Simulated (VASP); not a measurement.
# How U changes PrCoO3

Aim: follow the moments and the gap of PrCoO3 as U grows. The start is a cell from a database of measured crystal structures.

Method: PBEsol, spin-polarised from a ferromagnetic start; plane waves and PAW (Pr, Co, O), in the first sound run; inputs show where later runs differ, in VASP 6.6.1.

Report form: the programs' logs are mostly left out.

**1. The starting structure**

Symmetry: Pm-3m, No. 221, cubic system. The conventional cell has a = 3.780 Å, b = 3.780 Å, c = 3.780 Å, α = 90.00°, β = 90.00°, γ = 90.00°. Pr has 12 O at 2.67 Å nearest. Nearest to Co lie 6 O at 1.89 Å. Nearest to O lie 2 Co at 1.89 Å and 4 Pr at 2.67 Å. Farther neighbours and most contacts between anions are not listed.

Structure file:

```cif
data_structure
_symmetry_space_group_name_H-M 'P 1'
_symmetry_Int_Tables_number 1
_cell_length_a 3.7800
_cell_length_b 3.7800
_cell_length_c 3.7800
_cell_angle_alpha 90.000
_cell_angle_beta 90.000
_cell_angle_gamma 90.000
_cell_volume 54.01
loop_
_atom_site_label
_atom_site_type_symbol
_atom_site_fract_x
_atom_site_fract_y
_atom_site_fract_z
_atom_site_occupancy
Pr1 Pr 0.00000 0.00000 0.00000 1
Co2 Co 0.50000 0.50000 0.50000 1
O3 O 0.50000 0.00000 0.50000 1
O4 O 0.00000 0.50000 0.50000 1
O5 O 0.50000 0.50000 0.00000 1
```

**2. Series over U, start order fm, U 0**

U penalises partly filled orbitals; repeating the run over U shows how far moments and gap depend on it.

INCAR

```
SYSTEM = PrCoO3
PREC = Accurate
ENCUT = 480
EDIFF = 1E-06
NELM = 150
ISMEAR = 0
SIGMA = 0.05
LREAL = .FALSE.
ALGO = Normal
GGA = PS
NBANDS = 30
ISPIN = 2
MAGMOM = 2 2 0 0 0
LASPH = .TRUE.
LMAXMIX = 6
AMIX = 0.2
BMIX = 1E-04
AMIX_MAG = 0.8
BMIX_MAG = 1E-04
LORBIT = 11
LWAVE = .FALSE.
LCHARG = .FALSE.
KPAR = 2
NEDOS = 1200
```

POSCAR

```
PrCoO3
1.0
    3.7800000000      0.0000000000      0.0000000000
    0.0000000000      3.7800000000      0.0000000000
    0.0000000000      0.0000000000      3.7800000000
Pr Co O
1 1 3
Direct
    0.0000000000      0.0000000000      0.0000000000
    0.5000000000      0.5000000000      0.5000000000
    0.5000000000      0.0000000000      0.5000000000
    0.0000000000      0.5000000000      0.5000000000
    0.5000000000      0.5000000000      0.0000000000
```

KPOINTS

```
Automatic mesh
0
Gamma
5 5 5
0 0 0
```

PAW data sets: Pr, Co and O (PBE family, release 64).

Launch:

```console
$ mpirun -np 2 vasp_std
```

It took 46 s on 2 MPI ranks of Intel Xeon Platinum 8488C (Sapphire Rapids), shared host; peak memory 0.37 GiB.

The magnetic state follows from one typed start and may not be the lowest. The k-mesh is coarse for a metal. Without U or exact exchange the f electrons of Pr come out too delocalised, which can shrink the cell and pin f bands at the Fermi level. The PAW data sets were made with PBE, which is usual practice but a small mismatch for other functionals. Oxides and halides of Pr and Co are often magnetic insulators, and a metal at this level, without U or exact exchange, may be an artefact, though some of them are metals in fact.

This step gave:

```
electronic cycles                                 : 38
electrons                                         : 40
free energy (TOTEN)                               : -40.49 eV
energy at zero smearing                           : -40.48 eV
Fermi energy                                      : 7.963 eV
moment of the cell, from the last line of the log : 0.9123 μB
labelled metallic, from the levels on this mesh   : yes
```

Spin moment in the PAW sphere by atom:

| atom | spin moment in the PAW sphere (μB) |
| --- | --- |
| Pr1 | 1.83 |
| Co2 | -0.91 |
| O3 | -0.05 |
| O4 | -0.05 |
| O5 | -0.05 |

Energy at zero smearing: -40.47993 eV.

**3. Series over U, start order AFM, U 0**

This step: PBEsol, spin-polarised from an antiferromagnetic start; plane waves and PAW (Pr, Co, O) (VASP 6.6.1).

INCAR: that of step 2 with these lines changed.

```diff
@@ -12,3 +12,3 @@
 ISPIN = 2
-MAGMOM = 2 2 0 0 0
+MAGMOM = 2 -2 0 0 0
 LASPH = .TRUE.
```

POSCAR is that of step 2.

KPOINTS is that of step 2.

Launch:

```console
$ mpirun -np 2 vasp_std
```

The job ended after 94 s (2 MPI ranks; peak memory 0.35 GiB).

Numbers from this step:

| Quantity | Value |
| --- | --- |
| electronic cycles | 78 |
| free energy (TOTEN) | -40.39 eV |
| energy at zero smearing | -40.38 eV |
| Fermi energy | 7.854 eV |
| moment of the cell, from the last line of the log | 2.478 μB |
| DOS at the Fermi level | 17.62 states/eV/cell |

Spin moment in the PAW sphere by atom:

| atom | spin moment in the PAW sphere (μB) |
| --- | --- |
| Pr1 | 1.77 |
| Co2 | 0.63 |
| O3 | -0.03 |
| O4 | -0.03 |
| O5 | -0.03 |

The density of states has structure finer than the step of the table below, so its rows give means over 0.5 eV, whole bins alone (the curve runs from -12.0 to 1.7 eV). Peaks (eV: height): total up -0.58: 9.57, -0.05: 15.0, 0.10: 14.3, 0.56: 10.1; total down -5.52: 8.83, -2.71: 6.80, -0.12: 8.98, 1.40: 20.6; Pr d up -5.60: 0.152, -5.14: 0.0909, -2.79: 0.132, -0.58: 0.115; Pr d down -5.52: 0.160, -5.07: 0.0817, -2.71: 0.102, -0.12: 0.0884; Pr f up -0.05: 13.5, 0.10: 12.8, 0.56: 9.33.

Means over bins of 0.076 eV. Density of states against energy, zero at the Fermi level; means over each step; 7 of 14 lines; values in states/eV/cell:

| energy (eV) | total up | total down | Pr d up | Pr d down | Pr f up | Pr f down | Co s up |
| --- | --- | --- | --- | --- | --- | --- | --- |
| -8.5 | 0 | 0 | 0 | 0 | 0 | 0 | 0 |
| -8.0 | 0.0243 | 0.0121 | 2.0e-5 | 1.0e-5 | 2.2e-4 | 7.7e-5 | 0.00668 |
| -7.5 | 0.314 | 0.192 | 0.00128 | 4.7e-4 | 0.00179 | 9.7e-4 | 0.0700 |
| -7.0 | 0.940 | 0.857 | 0.00800 | 0.00684 | 0.00255 | 0.00197 | 0.133 |
| -6.5 | 0.810 | 0.913 | 0.0112 | 0.0114 | 0.00270 | 0.00222 | 0.0446 |
| -6.0 | 2.03 | 1.37 | 0.0152 | 0.0103 | 0.00376 | 0.00209 | 0.00644 |
| -5.5 | 3.61 | 4.05 | 0.0631 | 0.0601 | 0.0135 | 0.0116 | 0.00892 |
| -5.0 | 1.50 | 1.69 | 0.0429 | 0.0428 | 0.00533 | 0.00292 | 0.00497 |
| -4.5 | 1.40 | 1.34 | 0.0324 | 0.0344 | 0.0183 | 0.0122 | 0.0167 |
| -4.0 | 1.06 | 1.15 | 0.0291 | 0.0283 | 0.0174 | 0.0132 | 0.00170 |
| -3.5 | 1.11 | 0.991 | 0.0214 | 0.0187 | 0.0207 | 0.0139 | 0.00561 |
| -3.0 | 2.78 | 2.54 | 0.0554 | 0.0466 | 0.0784 | 0.0474 | 0.00294 |
| -2.5 | 1.38 | 1.82 | 0.0194 | 0.0250 | 0.0365 | 0.0316 | 5.9e-5 |
| -2.0 | 1.27 | 1.08 | 0.0177 | 0.0152 | 0.0569 | 0.0316 | 0 |
| -1.5 | 0.346 | 0.241 | 0.00305 | 0.00149 | 0.0123 | 0.00168 | 3.2e-5 |
| -1.0 | 1.83 | 0.952 | 0.0173 | 0.00800 | 0.0605 | 0.0146 | 0.00197 |
| -0.5 | 4.36 | 1.21 | 0.0443 | 0.0122 | 0.375 | 0.0187 | 0.0135 |
| 0.0 | 8.19 | 3.79 | 0.00990 | 0.0382 | 7.21 | 0.0855 | 0.0115 |
| 0.5 | 5.38 | 0.841 | 0.0203 | 0.00154 | 4.58 | 0.0105 | 3.0e-4 |
| 1.0 | 2.01 | 0.812 | 0.00315 | 0.00513 | 0.977 | 0.578 | 0.0104 |

The density of states is cut at 1.7 eV, since the bands computed begin to run out above.

Energy at zero smearing: -40.37914 eV.

**4. Series over U, start order fm, U 3**

This step: PBEsol, DFT+U (Co d 3 eV, Pr f 3 eV), spin-polarised from a ferromagnetic start; plane waves and PAW (Pr, Co, O) (VASP 6.6.1).

INCAR: that of step 3 with these lines changed.

```diff
@@ -12,3 +12,9 @@
 ISPIN = 2
-MAGMOM = 2 -2 0 0 0
+MAGMOM = 2 2 0 0 0
+LDAU = .TRUE.
+LDAUTYPE = 2
+LDAUL = 3 2 -1
+LDAUU = 3 3 0
+LDAUJ = 0 0 0
+LDAUPRINT = 1
 LASPH = .TRUE.
```

POSCAR is that of step 3.

KPOINTS is that of step 3.

Launch:

```console
$ mpirun -np 2 vasp_std
```

Elapsed: 91 s, on 2 MPI ranks; peak memory 0.35 GiB.

DFT+U on an f shell has many metastable occupations, and no search among them was made.

The density of states holds every band computed, so its fall toward the upper end of the range is no gap.

Energy at zero smearing: -36.18902 eV.

**5. Series over U, start order AFM, U 3**

This step: PBEsol, DFT+U (Co d 3 eV, Pr f 3 eV), spin-polarised from an antiferromagnetic start; plane waves and PAW (Pr, Co, O) (VASP 6.6.1).

INCAR: that of step 4 with these lines changed.

```diff
@@ -12,3 +12,3 @@
 ISPIN = 2
-MAGMOM = 2 2 0 0 0
+MAGMOM = 2 -2 0 0 0
 LDAU = .TRUE.
```

POSCAR is that of step 4.

KPOINTS is that of step 4.

Launch:

```console
$ mpirun -np 2 vasp_std
```

It took 3.3 min on 2 MPI ranks; peak memory 0.37 GiB.

The electronic loop did not meet EDIFF within NELM cycles, so this run is left out of the comparison.

**6. Series over U, start order fm, U 5**

This step: PBEsol, DFT+U (Co d 5 eV, Pr f 5 eV), spin-polarised from a ferromagnetic start; plane waves and PAW (Pr, Co, O) (VASP 6.6.1).

INCAR: that of step 5 with these lines changed.

```diff
@@ -12,3 +12,3 @@
 ISPIN = 2
-MAGMOM = 2 -2 0 0 0
+MAGMOM = 2 2 0 0 0
 LDAU = .TRUE.
@@ -16,3 +16,3 @@
 LDAUL = 3 2 -1
-LDAUU = 3 3 0
+LDAUU = 5 5 0
 LDAUJ = 0 0 0
```

POSCAR is that of step 5.

KPOINTS is that of step 5.

Launch:

```console
$ mpirun -np 2 vasp_std
```

Run time: 3.4 min. Hardware: 2 MPI ranks; peak memory 0.37 GiB.

The electronic loop did not meet EDIFF within NELM cycles, so this run is left out of the comparison.

**7. Series over U, start order AFM, U 5**

This step: PBEsol, DFT+U (Co d 5 eV, Pr f 5 eV), spin-polarised from an antiferromagnetic start; plane waves and PAW (Pr, Co, O) (VASP 6.6.1).

INCAR: that of step 6 with these lines changed.

```diff
@@ -12,3 +12,3 @@
 ISPIN = 2
-MAGMOM = 2 2 0 0 0
+MAGMOM = 2 -2 0 0 0
 LDAU = .TRUE.
```

POSCAR is that of step 6.

KPOINTS is that of step 6.

Launch:

```console
$ mpirun -np 2 vasp_std
```

It took 1.8 min on 2 MPI ranks; peak memory 0.36 GiB; 3.3 min of CPU time.

Energy at zero smearing: -33.80348 eV.

The run ends at a pressure of -0.60 GPa.

**8. Series over U, start order fm, U 6**

This step: PBEsol, DFT+U (Co d 6 eV, Pr f 6 eV), spin-polarised from a ferromagnetic start; plane waves and PAW (Pr, Co, O) (VASP 6.6.1).

INCAR: that of step 7 with these lines changed.

```diff
@@ -12,3 +12,3 @@
 ISPIN = 2
-MAGMOM = 2 -2 0 0 0
+MAGMOM = 2 2 0 0 0
 LDAU = .TRUE.
@@ -16,3 +16,3 @@
 LDAUL = 3 2 -1
-LDAUU = 5 5 0
+LDAUU = 6 6 0
 LDAUJ = 0 0 0
```

POSCAR is that of step 7.

KPOINTS is that of step 7.

Launch:

```console
$ mpirun -np 2 vasp_std
```

Elapsed: 3.1 min, on 2 MPI ranks; peak memory 0.36 GiB.

The electronic loop did not meet EDIFF within NELM cycles, so this run is left out of the comparison.

**9. Series over U, start order AFM, U 6**

This step: PBEsol, DFT+U (Co d 6 eV, Pr f 6 eV), spin-polarised from an antiferromagnetic start; plane waves and PAW (Pr, Co, O) (VASP 6.6.1).

INCAR: that of step 8 with these lines changed.

```diff
@@ -12,3 +12,3 @@
 ISPIN = 2
-MAGMOM = 2 2 0 0 0
+MAGMOM = 2 -2 0 0 0
 LDAU = .TRUE.
```

POSCAR is that of step 8.

KPOINTS is that of step 8.

Launch:

```console
$ mpirun -np 2 vasp_std
```

The job ended after 3 min (2 MPI ranks; peak memory 0.37 GiB).

Spin moment in the PAW sphere by atom:

| atom | spin moment in the PAW sphere (μB) |
| --- | --- |
| Pr1 | 1.89 |
| Co2 | -2.54 |
| O3 | -0.08 |
| O4 | -0.08 |
| O5 | -0.08 |

Energy at zero smearing: -32.67014 eV.

The run ends at a pressure of -2.06 GPa.

**10. Series over U, start order fm, U 6 (run 2)**

This step: PBEsol, DFT+U (Co d 6 eV, Pr f 6 eV), spin-polarised from a ferromagnetic start; plane waves and PAW (Pr, Co, O) (VASP 6.6.1).

INCAR: that of step 9 with these lines changed.

```diff
@@ -12,8 +12,8 @@
 ISPIN = 2
-MAGMOM = 2 -2 0 0 0
+MAGMOM = 2 2 0 0 0
 LDAU = .TRUE.
-LDAUTYPE = 2
+LDAUTYPE = 1
 LDAUL = 3 2 -1
 LDAUU = 6 6 0
-LDAUJ = 0 0 0
+LDAUJ = 0.5 0.5 0
 LDAUPRINT = 1
```

POSCAR is that of step 9.

KPOINTS is that of step 9.

Launch:

```console
$ mpirun -np 2 vasp_std
```

Run time: 3.4 min. Hardware: 2 MPI ranks; peak memory 0.36 GiB.

The electronic loop did not meet EDIFF within NELM cycles, so this run is left out of the comparison.

**11. Series over U, start order AFM, U 6 (run 2)**

This step: PBEsol, DFT+U (Co d 6 eV, Pr f 6 eV), spin-polarised from an antiferromagnetic start; plane waves and PAW (Pr, Co, O) (VASP 6.6.1).

INCAR: that of step 10 with these lines changed.

```diff
@@ -12,3 +12,3 @@
 ISPIN = 2
-MAGMOM = 2 2 0 0 0
+MAGMOM = 2 -2 0 0 0
 LDAU = .TRUE.
```

POSCAR is that of step 10.

KPOINTS is that of step 10.

Launch:

```console
$ mpirun -np 2 vasp_std
```

Wall time 2.9 min (2 MPI ranks); peak memory 0.37 GiB.

Energy at zero smearing: -33.39030 eV.

The run ends at a pressure of -1.05 GPa.

**12. Summary**

This step: DFT+U series, PBEsol; plane waves and PAW (VASP 6.6.1).

This step runs nothing: it gathers the runs above.

Energies at different U are not comparable. U series, by row:

| U (eV) | J (eV) | LDAUTYPE | start | energy (eV/atom) | mean moment (μB) | gap on the mesh (eV) | pressure (GPa) |
| --- | --- | --- | --- | --- | --- | --- | --- |
| 0 | 0 | - | fm | -8.096 | 1.369 | 0 | -9.751 |
| 0 | 0 | - | afm | -8.076 | 1.202 | 0 | -9.735 |
| 3 | 0 | 2 | fm | -7.238 | 0.487 | 0 | -10.83 |
| 5 | 0 | 2 | afm | -6.761 | 2.338 | 0 | -0.6023 |
| 6 | 0 | 2 | afm | -6.534 | 2.213 | 0 | -2.06 |
| 6 | 0.5 | 1 | afm | -6.678 | 2.291 | 0 | -1.051 |

**13. Outcome**

* U = 0 eV, J = 0 eV, fm start: mean size of the moments 1.37 μB
* U = 0 eV, J = 0 eV, afm start: mean size of the moments 1.20 μB
* U = 3 eV, J = 0 eV, fm start: mean size of the moments 0.49 μB
* U = 5 eV, J = 0 eV, afm start: mean size of the moments 2.34 μB
* U = 6 eV, J = 0 eV, afm start: mean size of the moments 2.21 μB
* U = 6 eV, J = 0.5 eV, afm start: mean size of the moments 2.29 μB

What this shows: For the ferromagnetic start without J, from U = 0 to 3 eV the mean moment goes from 1.37 to 0.49 μB, the cell stays metallic, and the pressure goes from -9.8 to -10.8 GPa. A jump between neighbouring rows can also mean that the runs ended in different spin or orbital states. U acts inside the PAW spheres, so the same number means something else in a code with other projectors.

**A fault in the set-up: the electronic cycle stopped too early**

The electronic cycle of the density-of-states run in step 3 ended like this:

```text
DAV:  76    -0.403882429110E+02    0.33918E-04   -0.94928E-05  2164   0.707E-02    0.103E-01
DAV:  77    -0.403881954909E+02    0.47420E-04   -0.10099E-04  1560   0.838E-02    0.106E-01
DAV:  78    -0.403881945810E+02    0.90983E-06   -0.35026E-06  1048   0.128E-02
```

It met EDIFF = 1e-06 eV while the density's residual, rms(c) in the last column, was still 0.011. EDIFF only tests the change in energy from one step to the next, and that can pause while the density is still moving.

The rerun has a tighter EDIFF. Gentler mixing helps it to converge. Changes to INCAR:

```diff
-EDIFF = 1E-06
+EDIFF = 1E-09
-NELM = 150
+NELM = 500
-AMIX = 0.2
+AMIX = 0.1
-BMIX = 1E-04
+BMIX = 1
-AMIX_MAG = 0.8
+AMIX_MAG = 0.4
-BMIX_MAG = 1E-04
+BMIX_MAG = 1
+AMIN = 0.01
```

Started by `mpirun -np 2 vasp_std`, it ends with:

```text
DAV:  43    -0.404867356509E+02   -0.22678E-08   -0.16787E-10   708   0.237E-04    0.126E-04
DAV:  44    -0.404867356526E+02   -0.17153E-08   -0.18961E-10   714   0.187E-04    0.875E-05
DAV:  45    -0.404867356522E+02    0.41200E-09   -0.76915E-11   708   0.200E-04
   1 F= -.40486736E+02 E0= -.40479935E+02  d E =-.136018E-01  mag=     0.9120
```

The runs of the test:

| run | EDIFF (eV) | last rms(c) | energy (eV) | pressure (GPa) | largest atomic moment (μB) | wall time |
| --- | --- | --- | --- | --- | --- | --- |
| first run | 1e-06 | 1.1e-02 | -40.3791 | -9.73 | 1.775 | 94 s |
| test | 1e-08 | 2.7e-04 | -40.4799 | -9.73 | 1.829 | 81 s |
| rerun | 1e-09 | 8.7e-06 | -40.4799 | -9.74 | 1.829 | 87 s |

The last step of the series changes these results by at most 0.0001 eV, 0.01 GPa and 0.001 μB, which is about how well the rerun is converged in this setting. The first run was on 2 MPI ranks of Intel Xeon Platinum 8488C (Sapphire Rapids), shared host. The new runs used another build of VASP 6.6.1, on 2 MPI ranks of AMD EPYC (Zen 4) in a virtual machine, shared host.

The energy goes from -40.3791 to -40.4799 eV and the largest atomic moment goes from 1.775 to 1.829 μB (+3.0 %). The rerun also ends with another magnetic moment than the first run. An open f shell has many self-consistent states close together, and a small change of settings can tip a run from one into another. So part of these changes can be a change of state, and no run here is shown to hold the lowest.

[Lines on the potential files, build, host, timing and source positions are cut from VASP's logs without a mark.]

[Logs are printed without paths, hosts, clocks, repeated set-up lines and the standing remarks that a program may print on its own settings, such as how far it seeks lower states.]

[Hosts, paths, dates, database ids (printed as entryN), source tags and the programs' standing remarks are cut or masked in the printed files.]

[In band tables of VASP the shares of atoms and orbitals are scaled to a sum of 1 inside the atoms' spheres.]

[Runs that stopped without an error message from VASP are left out.]
